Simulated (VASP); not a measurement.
# ZrTe3Pd (P4/mmm) in VASP: notebook

ZrTe3Pd is run at these levels: PBE; tasks: single point, relaxation of cell and atoms.

Everything below comes from runs of VASP 6.6.1. Logs are shortened: lines on timing, memory, paths and dates and some standing lists are left out, and cuts for length are marked.

## (1) The cell of the first run

The structure is tetragonal, space group P4/mmm (No. 123). Conventional cell: a = 5.795 Å, b = 5.795 Å, c = 5.021 Å, α = 90.00°, β = 90.00°, γ = 90.00°. Zr (site symmetry 4/mmm) has 2 Pd at 2.51 Å within 3.3 Å. Te (site symmetry mmm) has 2 Te at 2.90 Å and 2 Pd at 2.90 Å and 4 Zr at 3.83 Å within 3.9 Å. Te (site symmetry 4/mmm) has 4 Te at 2.90 Å within 3.8 Å. Within 3.3 Å of Pd (site symmetry 4/mmm) lie 2 Zr at 2.51 Å and 4 Te at 2.90 Å.

The cell was generated, and may not be a known phase.

## (2) Single point, PBE

Contents of INCAR:

```
SYSTEM = ZrTe3Pd
PREC     = Accurate       ! precision mode
ENCUT    = 500            ! plane-wave cutoff, eV
EDIFF    = 1E-6           ! SCF threshold, eV
ISMEAR   = 0              ! smearing method
SIGMA    = 0.2            ! smearing width, eV
LREAL    = .FALSE.        ! projectors in reciprocal space
LASPH    = .TRUE.         ! aspherical terms in the spheres
NELM     = 120            ! most SCF steps
ALGO     = Normal         ! electronic algorithm
ISIF     = 2              ! what is computed and relaxed
LWAVE    = .FALSE.        ! write WAVECAR
LCHARG   = .FALSE.        ! write CHGCAR
GGA      = PE             ! functional
NBANDS   = 28             ! bands
GGA_COMPAT= .FALSE.
```

Contents of KPOINTS:

```
Automatic mesh
0
G
  3 3 3
  0 0 0
```

Contents of POSCAR:

```
ZrTe3Pd
1.0
    5.7951487477      0.0000000000      0.0000000000
    0.0000000000      5.7951487477      0.0000000000
    0.0000000000      0.0000000000      5.0208732102
Zr Te Pd
1 3 1
Direct
    0.0000000000      0.0000000000      0.5000000000
    0.5000000000      0.0000000000      0.0000000000
    0.0000000000      0.5000000000      0.0000000000
    0.5000000000      0.5000000000      0.0000000000
    0.0000000000      0.0000000000      0.0000000000
```

Potentials or basis: VASP PAW PBE potentials, release 64 (Zr_sv, Te, Pd).

Started as:

```console
$ cat potpaw_PBE.64/Zr_sv/POTCAR potpaw_PBE.64/Te/POTCAR potpaw_PBE.64/Pd/POTCAR > POTCAR
$ mpirun -np 1 vasp_std > vasp.out
```

OUTCAR:

```text
SYSTEM = ZrTe3Pd
   PREC = Accurate
   ENCUT = 500
   EDIFF = 1E-6
   ISMEAR = 0
   LREAL = .FALSE.
   LASPH = .TRUE.
   NELM = 120
   ISIF = 2
   GGA = PE

 ion  position               nearest neighbor table
   1  0.000  0.000  0.500-   5 2.51   5 2.51
   2  0.500  0.000  0.000-   4 2.90   5 2.90   4 2.90   5 2.90
   3  0.000  0.500  0.000-   4 2.90   5 2.90   5 2.90   4 2.90
   4  0.500  0.500  0.000-   2 2.90   3 2.90   2 2.90   3 2.90
   5  0.000  0.000  0.000-   1 2.51   1 2.51   3 2.90   2 2.90   3 2.90   2 2.90

  LATTYP: Found a simple tetragonal cell.
 ALAT       =     5.7951487477
 C/A-ratio  =     0.8663924653

  Lattice vectors:

 A1 = (   5.7951487477,   0.0000000000,   0.0000000000)
 A2 = (   0.0000000000,   5.7951487477,   0.0000000000)
 A3 = (   0.0000000000,   0.0000000000,   5.0208732102)

Analysis of symmetry for initial positions (statically):
=====================================================================
 Subroutine PRICEL returns:
 Original cell was already a primitive cell.

 Routine SETGRP: Setting up the symmetry group for a
 simple tetragonal supercell.

 Subroutine GETGRP returns: Found 16 space group operations
 (whereof 16 operations were pure point group operations)
 out of a pool of 16 trial point group operations.

The static configuration has the point symmetry D_4h.

Analysis of symmetry for dynamics (positions and initial velocities):
=====================================================================
 Subroutine PRICEL returns:
 Original cell was already a primitive cell.

 Routine SETGRP: Setting up the symmetry group for a
 simple tetragonal supercell.

 Subroutine GETGRP returns: Found 16 space group operations
 (whereof 16 operations were pure point group operations)
 out of a pool of 16 trial point group operations.

The dynamic configuration has the point symmetry D_4h.

 Subroutine INISYM returns: Found 16 space group operations
 (whereof 16 operations are pure point group operations),
 and found     1 'primitive' translations

----------------------------------------------------------------------------------------

                                     Primitive cell

  volume of cell :     168.6197

  direct lattice vectors                    reciprocal lattice vectors
     5.795148748  0.000000000  0.000000000     0.172558125  0.000000000  0.000000000
     0.000000000  5.795148748  0.000000000     0.000000000  0.172558125  0.000000000
     0.000000000  0.000000000  5.020873210     0.000000000  0.000000000  0.199168543

  length of vectors
     5.795148748  5.795148748  5.020873210     0.172558125  0.172558125  0.199168543

  position of ions in fractional coordinates (direct lattice)
     0.000000000  0.000000000  0.500000000
     0.500000000  0.000000000  0.000000000
     0.000000000  0.500000000  0.000000000
     0.500000000  0.500000000  0.000000000
     0.000000000  0.000000000  0.000000000

  ion indices of the primitive-cell ions
   primitive index   ion index
                 1           1
                 2           2
                 3           3
                 4           4
                 5           5

----------------------------------------------------------------------------------------

 KPOINTS: Automatic mesh

Automatic generation of k-mesh.
 Grid dimensions read from file:
 generate k-points for:    3    3    3

 Generating k-lattice:

  Cartesian coordinates                     Fractional coordinates (reciprocal lattice)
     0.057519375  0.000000000  0.000000000     0.333333333  0.000000000  0.000000000
     0.000000000  0.057519375  0.000000000     0.000000000  0.333333333  0.000000000
     0.000000000  0.000000000  0.066389514     0.000000000  0.000000000  0.333333333

  Length of vectors
     0.057519375  0.057519375  0.066389514

  Shift w.r.t. Gamma in fractional coordinates (k-lattice)
     0.000000000  0.000000000  0.000000000

 Subroutine IBZKPT returns following result:
 ===========================================

 Found      6 irreducible k-points:

 Following reciprocal coordinates:
            Coordinates               Weight
  0.000000  0.000000  0.000000      1.000000
  0.333333  0.000000  0.000000      4.000000
  0.333333  0.333333  0.000000      4.000000
  0.000000  0.000000  0.333333      2.000000
  0.333333  0.000000  0.333333      8.000000
  0.333333  0.333333  0.333333      8.000000
   k-points           NKPTS =      6   k-points in BZ     NKDIM =      6   number of bands    NBANDS=     28
   number of dos      NEDOS =    301   number of ions     NIONS =      5
   total plane-waves  NPLWV =  70560
   dimension x,y,z NGX =    42 NGY =   42 NGZ =   40
   dimension x,y,z NGXF=    84 NGYF=   84 NGZF=   80
   ions per type =               1   3   1
   NGX,Y,Z   is equivalent  to a cutoff of  12.05, 12.05, 13.24 a.u.
   NGXF,Y,Z  is equivalent  to a cutoff of  24.10, 24.10, 26.49 a.u.
 SYSTEM =  ZrTe3Pd
   PREC   = accura    normal or accurate (medium, high low for compatibility)
   ISTART =      0    job   : 0-new  1-cont  2-samecut
   ICHARG =      2    charge: 1-file 2-atom 10-const
   ISPIN  =      1    spin polarized calculation?
   LNONCOLLINEAR =      F non collinear calculations
   LSORBIT =      F    spin-orbit coupling
   LASPH  =      T    aspherical Exc in radial PAW
   ENCUT  =  500.0 eV  36.75 Ry    6.06 a.u.  10.57 10.57  9.15*2*pi/ulx,y,z
   NELM   =    120;   NELMIN=  2; NELMDL= -5     # of ELM steps
   EDIFF  = 0.1E-05   stopping-criterion for ELM
   LREAL  =      F    real-space projection
   EDIFFG = 0.1E-04   stopping-criterion for IOM
   NSW    =      0    number of steps for IOM
   IBRION =     -1    ionic relax: 0-MD 1-quasi-New 2-CG
   NFREE  =      0    steps in history (QN), initial steepest desc. (CG)
   ISIF   =      2    stress and relaxation
   ISYM   =      2    0-nonsym 1-usesym 2-fastsym
   POTIM  = 0.5000    time-step for ionic-motion
   TEBEG  =    0.0;   TEEND  =   0.0 temperature during run
   PSTRESS=    0.0 pullay stress
   NELECT =      40.0000    total number of electrons
   NUPDOWN=      -1.0000    fix difference up-down
   EMIN   =  10.00;   EMAX   =-10.00  energy-range for DOS
   EFERMI =   0.00;   METHOD = LEGACY
   ISMEAR =     0;   SIGMA  =   0.20  broadening in eV -4-tet -1-fermi 0-gaus
   EFERMI_NEDOS =   21; number of points for ismear=-14 and -15
   IALGO  =     38    algorithm
   IMIX   =      4    mixing-type and parameters
     AMIX     =   0.40;   BMIX     =  1.00
     AMIX_MAG =   1.60;   BMIX_MAG =  1.00
  volume/ion in A,a.u.               =      33.72       227.58
  Fermi-wavevector in a.u.,A,eV,Ry     =   1.013426  1.915097 13.973621  1.027032
  Thomas-Fermi vector in A             =   2.146594
   LORBIT       =      0    0 simple, 1 ext, 2 COOP (PROOUT), +10 PAW based schemes
   GGA     = PE    functional components
   LHFCALC =     F    Hartree Fock is set to
   AEXX    =    0.0000 exact exchange contribution
   IVDW    =     0    specifies the selected vdW correction
   LEPSILON=     F    determine dielectric tensor
   LRPA    =     F    only Hartree local field effects (RPA)
 non-spin polarized calculation
 Gauss-broadening in eV      SIGMA  =   0.20
  energy-cutoff  :      500.00
  volume of cell :      168.62
 maximum number of plane-waves:      4298
 NGX is ok and might be reduce to    42

 number of electron      40.0000004 magnetization

 Free energy of the ion-electron system (eV)
  ---------------------------------------------------
  ext. energy  EPLUGINS =         0.00000000
  ---------------------------------------------------
  free energy    TOTEN  =       -20.86033842 eV

  energy without entropy =      -20.71073715  energy(sigma->0) =      -20.78553779

 E-fermi :   5.7609     XC(G=0):  -8.8342

 val. band max:        5.6633136831   @ k =   0.3333   0.0000   0.3333
 cond. band min:       5.7860620885   @ k =   0.0000   0.0000   0.0000
 fundamental gap:      0.1227484053
 Fermi energy:         5.7609046052

 k-point     1 :       0.0000    0.0000    0.0000
  band No.  band energies     occupation
      1     -44.8575      2.00000
      2     -22.9060      2.00000
      3     -22.9060      2.00000
      4     -22.7656      2.00000
      5      -8.0745      2.00000
      6      -5.8113      2.00000
[... 20 lines left out ...]
     27       9.7039      0.00000
     28       9.7935      0.00000

 k-point     2 :       0.3333    0.0000    0.0000
  band No.  band energies     occupation
      1     -44.8575      2.00000
      2     -22.9063      2.00000
      3     -22.9060      2.00000
      4     -22.7656      2.00000
      5      -7.7310      2.00000
      6      -6.2338      2.00000
[... 20 lines left out ...]
     27       8.4498      0.00000
     28       9.7302      0.00000

 k-point     3 :       0.3333    0.3333    0.0000
  band No.  band energies     occupation
      1     -44.8575      2.00000
      2     -22.9062      2.00000
      3     -22.9062      2.00000
      4     -22.7655      2.00000
      5      -7.3364      2.00000
      6      -6.2246      2.00000
[... 20 lines left out ...]
     27       7.4105      0.00000
     28       8.6385      0.00000

 k-point     4 :       0.0000    0.0000    0.3333
  band No.  band energies     occupation
      1     -44.8535      2.00000
      2     -22.9076      2.00000
      3     -22.9076      2.00000
      4     -22.8237      2.00000
      5      -8.0288      2.00000
      6      -5.7692      2.00000
[... 20 lines left out ...]
     27       8.5345      0.00000
     28       8.5345      0.00000

 k-point     5 :       0.3333    0.0000    0.3333
  band No.  band energies     occupation
      1     -44.8535      2.00000
      2     -22.9078      2.00000
      3     -22.9076      2.00000
      4     -22.8236      2.00000
      5      -7.6930      2.00000
      6      -6.1881      2.00000
[... 20 lines left out ...]
     27       8.7304      0.00000
     28       9.1581      0.00000

 k-point     6 :       0.3333    0.3333    0.3333
  band No.  band energies     occupation
      1     -44.8535      2.00000
      2     -22.9078      2.00000
      3     -22.9078      2.00000
      4     -22.8236      2.00000
      5      -7.3012      2.00000
      6      -6.1921      2.00000
[... 20 lines left out ...]
     27       6.9323      0.00000
     28       8.8712      0.00000

------------------------ aborting loop because EDIFF is reached ----------------------------------------

  FORCE on cell =-STRESS in cart. coord.  units (eV):
  Direction    XX          YY          ZZ          XY          YZ          ZX
  --------------------------------------------------------------------------------------
  -------------------------------------------------------------------------------------
  Total        0.6148925      0.6148925     -0.3344886      0.0000000      0.0000000      0.0000000
  in kB        5.8425354      5.8425354     -3.1782161      0.0000000      0.0000000      0.0000000
  external PRESSURE =       2.8356183 kB  Pullay stress =       0.0000000 kB

 VOLUME and BASIS-vectors are now :
 -----------------------------------------------------------------------------
  energy-cutoff  :      500.00
  volume of cell :      168.62
      direct lattice vectors                 reciprocal lattice vectors
     5.795148748  0.000000000  0.000000000     0.172558125  0.000000000  0.000000000
     0.000000000  5.795148748  0.000000000     0.000000000  0.172558125  0.000000000
     0.000000000  0.000000000  5.020873210     0.000000000  0.000000000  0.199168543

 POSITION                                       TOTAL-FORCE (eV/Angst)
 -----------------------------------------------------------------------------------
      0.00000      0.00000      2.51044         0.000000      0.000000      0.000000
      2.89757      0.00000      0.00000         0.000000      0.000000      0.000000
      0.00000      2.89757      0.00000         0.000000      0.000000      0.000000
      2.89757      2.89757      0.00000         0.000000      0.000000      0.000000
      0.00000      0.00000      0.00000         0.000000      0.000000      0.000000
 -----------------------------------------------------------------------------------
    total drift:                               -0.000000     -0.000000     -0.000000

  FREE ENERGIE OF THE ION-ELECTRON SYSTEM (eV)
  ---------------------------------------------------
  free  energy   TOTEN  =       -20.8603384246 eV

  energy  without entropy=      -20.7107371546  energy(sigma->0) =      -20.78553779
```

Wall time 40 s (1 thread of Intel Xeon (Emerald Rapids), shared host); peak memory 0.25 GiB.

Results:

| Item | Value |
| --- | --- |
| Free energy | -20.8603 eV |
| Pressure | 0.3 GPa |
| Band gap on the k mesh | zero (bands 20 and 21 overlap by 0.42 eV) |

Stress tensor (GPa, compression positive):
```
 0.58  0.00  0.00
 0.00  0.58  0.00
 0.00  0.00 -0.32
```

Caveat: the k points lie up to 0.42 Å⁻¹ apart; spin-orbit coupling is left out, which moves the levels of the heavy elements.

## (3) Relaxation of cell and atoms, PBE

This run uses another cell than the first one, of 31.99 Å³/atom.

Contents of INCAR:

```
SYSTEM = ZrTe3Pd
PREC = Accurate ; ENCUT = 500
EDIFF = 1E-7 ; ISMEAR = 0
SIGMA = 0.2 ; LREAL = .False.
LASPH = .True. ; NELM = 120
ALGO = Normal ; ISIF = 3
LWAVE = .False. ; LCHARG = .False.
GGA = PE ; IBRION = 2
NSW = 36 ; EDIFFG = -0.08
GGA_COMPAT = .False. ; NELMIN = 4
```

Contents of KPOINTS:

```
regular mesh
0
Gamma
  3 3 3
  0 0 0
```

Contents of POSCAR:

```
ZrTe3Pd
1.0
    5.3166083700      0.0000000000      0.0000000000
    0.0000000000      5.3166083700      0.0000000000
    0.0000000000      0.0000000000      5.6590535100
Zr Te Pd
1 3 1
Direct
    0.5000000000      0.5000000000      0.5000000000
    0.0000000000      0.5000000000      0.0000000000
    0.5000000000      0.0000000000      0.0000000000
    0.0000000000      0.0000000000      0.5000000000
    0.0000000000      0.0000000000      0.0000000000
```

Potentials or basis: VASP PAW PBE potentials, release 64 (Zr_sv, Te, Pd).

Started as:

```console
$ cat potpaw_PBE.64/Zr_sv/POTCAR potpaw_PBE.64/Te/POTCAR potpaw_PBE.64/Pd/POTCAR > POTCAR
$ mpirun -np 1 vasp_std > vasp.out
```

OUTCAR:

```text
SYSTEM = ZrTe3Pd
   PREC = Accurate
   ENCUT = 500
   EDIFF = 1E-7
   ISMEAR = 0
   LREAL = .False.
   LASPH = .True.
   NELM = 120
   ISIF = 3
   GGA = PE
   IBRION = 2
   NSW = 36
   EDIFFG = -0.08
   NELMIN = 4

 ion  position               nearest neighbor table
   1  0.500  0.500  0.500-   4 3.76   4 3.76   4 3.76   4 3.76
   2  0.000  0.500  0.000-   5 2.66   5 2.66
   3  0.500  0.000  0.000-   5 2.66   5 2.66
   4  0.000  0.000  0.500-   5 2.83   5 2.83   1 3.76   1 3.76   1 3.76   1 3.76
   5  0.000  0.000  0.000-   2 2.66   3 2.66   2 2.66   3 2.66   4 2.83   4 2.83

  LATTYP: Found a simple tetragonal cell.
 ALAT       =     5.3166083700
 C/A-ratio  =     1.0644104505

  Lattice vectors:

 A1 = (   5.3166083700,   0.0000000000,   0.0000000000)
 A2 = (   0.0000000000,   5.3166083700,   0.0000000000)
 A3 = (   0.0000000000,   0.0000000000,   5.6590535100)

Analysis of symmetry for initial positions (statically):
=====================================================================
 Subroutine PRICEL returns:
 Original cell was already a primitive cell.

 Routine SETGRP: Setting up the symmetry group for a
 simple tetragonal supercell.

 Subroutine GETGRP returns: Found 16 space group operations
 (whereof 16 operations were pure point group operations)
[... 156 lines left out ...]

  FORCE on cell =-STRESS in cart. coord.  units (eV):
  Direction    XX          YY          ZZ          XY          YZ          ZX
  --------------------------------------------------------------------------------------
  -------------------------------------------------------------------------------------
  Total       -4.5445582     -4.5445582     -8.4942866      0.0000000     -0.0000000      0.0000000
  in kB      -45.5186220    -45.5186220    -85.0793869      0.0000000     -0.0000000      0.0000000
  external PRESSURE =     -58.7055436 kB  Pullay stress =       0.0000000 kB
[... 26 lines left out ...]
--------------------------------------- Ionic step        2  -------------------------------------------

 number of electron      40.0000002 magnetization

 E-fermi :   7.7606     XC(G=0): -10.1284

 val. band max:        7.7388732960   @ k =   0.0000   0.0000   0.0000
 cond. band min:       7.7775421166   @ k =   0.0000   0.0000   0.3333
 fundamental gap:      0.0386688206
 Fermi energy:         7.7606430895

 k-point     1 :       0.0000    0.0000    0.0000
  band No.  band energies     occupation
      1     -42.9917      2.00000
      2     -20.9153      2.00000
      3     -20.9153      2.00000
      4     -20.9095      2.00000
      5      -5.3514      2.00000
      6      -3.1427      2.00000
[... 228 lines left out ...]
--------------------------------------- Ionic step        4  -------------------------------------------

 number of electron      40.0000001 magnetization

 Free energy of the ion-electron system (eV)
  ---------------------------------------------------
  ext. energy  EPLUGINS =         0.00000000
  ---------------------------------------------------
  free energy    TOTEN  =       -22.17785865 eV

  energy without entropy =      -22.06738773  energy(sigma->0) =      -22.12262319

 E-fermi :   7.1452     XC(G=0):  -9.9111

 val. band max:        7.0775455627   @ k =   0.0000   0.0000   0.0000
 cond. band min:       7.1794400602   @ k =   0.3333   0.0000   0.0000
 fundamental gap:      0.1018944975
 Fermi energy:         7.1451847419

 k-point     1 :       0.0000    0.0000    0.0000
  band No.  band energies     occupation
      1     -43.6885      2.00000
      2     -21.6043      2.00000
      3     -21.6040      2.00000
      4     -21.6040      2.00000
      5      -5.6280      2.00000
      6      -3.5867      2.00000
[... 183 lines left out ...]
  FREE ENERGIE OF THE ION-ELECTRON SYSTEM (eV)
  ---------------------------------------------------
  free  energy   TOTEN  =       -22.1778586452 eV

  energy  without entropy=      -22.0673877293  energy(sigma->0) =      -22.12262319

 reached required accuracy - stopping structural energy minimisation
```

Wall time 2.7 min (1 thread of Intel Xeon 8481C, shared host); peak memory 0.27 GiB.

What came out:

| Property | Result |
| --- | --- |
| Free energy | -22.1779 eV |
| Relaxed volume | 28.17 Å³/atom |
| Relaxed cell | a = 5.203 Å, b = 5.203 Å, c = 5.202 Å, α = 90.00°, β = 90.00°, γ = 90.00° |
| Space group after relaxing (to 0.1 Å) | Pm-3m (No. 221) |
| Energy gained by relaxing | 97.1 meV/atom |
| Ionic steps | 4 |
| Pressure after relaxing | 0.3 GPa |

The path:
```csv
step,energy change (eV),largest force (eV/Å),pressure (GPa),volume (Å³)
1,0.0000,0.0000,-5.87,159.96
2,-0.3807,0.0000,4.13,134.25
3,-0.4490,0.0000,0.58,140.57
4,-0.4857,0.0000,0.32,140.84
```

Final structure:
```
CELL_PARAMETERS angstrom
5.20309 0.00000 0.00000
0.00000 5.20309 0.00000
0.00000 0.00000 5.20240
ATOMIC_POSITIONS crystal
Zr 0.50000 0.50000 0.50000
Te 0.00000 0.50000 0.00000
Te 0.50000 0.00000 0.00000
Te 0.00000 0.00000 0.50000
Pd 0.00000 0.00000 0.00000
```

Caveat: the k points lie up to 0.40 Å⁻¹ apart in the final cell; the highest band isn't always empty, so the run may have too few bands; spin-orbit coupling is left out, which moves the levels of the heavy elements.

The gap in the log of VASP goes by the Fermi energy; the results here count the filled bands.

A closer look at the VASP input:

There is a warning in the output of one of the VASP runs behind these results (ZrTe3Pd, PBE, 3×3×3 mesh):

```
Your highest band is occupied at some k-points! Unless you are
performing a calculation for an insulator or semiconductor, without
unoccupied bands, you have included TOO FEW BANDS!! Please increase
the parameter NBANDS in file INCAR to ensure that the highest band
is unoccupied at all k-points. It is always recommended to include
a few unoccupied bands to accelerate the convergence of
molecular-dynamics runs (even for insulators or semiconductors),
since the presence of unoccupied bands improves wavefunction
prediction and helps to suppress 'band-crossings'.
```

With 24 bands the highest one wasn't always empty. A run without an empty band can't tell whether further states should be occupied, and if they should, its results are off.

So the calculation was run again with this line in the INCAR, and nothing else changed:

```
NBANDS = 34
```

The warning no longer appears.

|  | first run | second run |
| --- | --- | --- |
| energy per atom, σ → 0 (eV) | -4.4245 | -4.4254 |
| relaxed volume per atom (Å³) | 28.17 | 28.16 |
| relaxed length of the first cell vector (Å) | 5.203 | 5.203 |
| relaxed length of the third cell vector (Å) | 5.202 | 5.202 |

Here the values hardly move, which could only be known by checking.

Both runs used VASP 6.6.1, the later one in a build with local bug fixes. The second took 120 s on one core of an Intel Xeon Platinum 8375C, on a shared host.
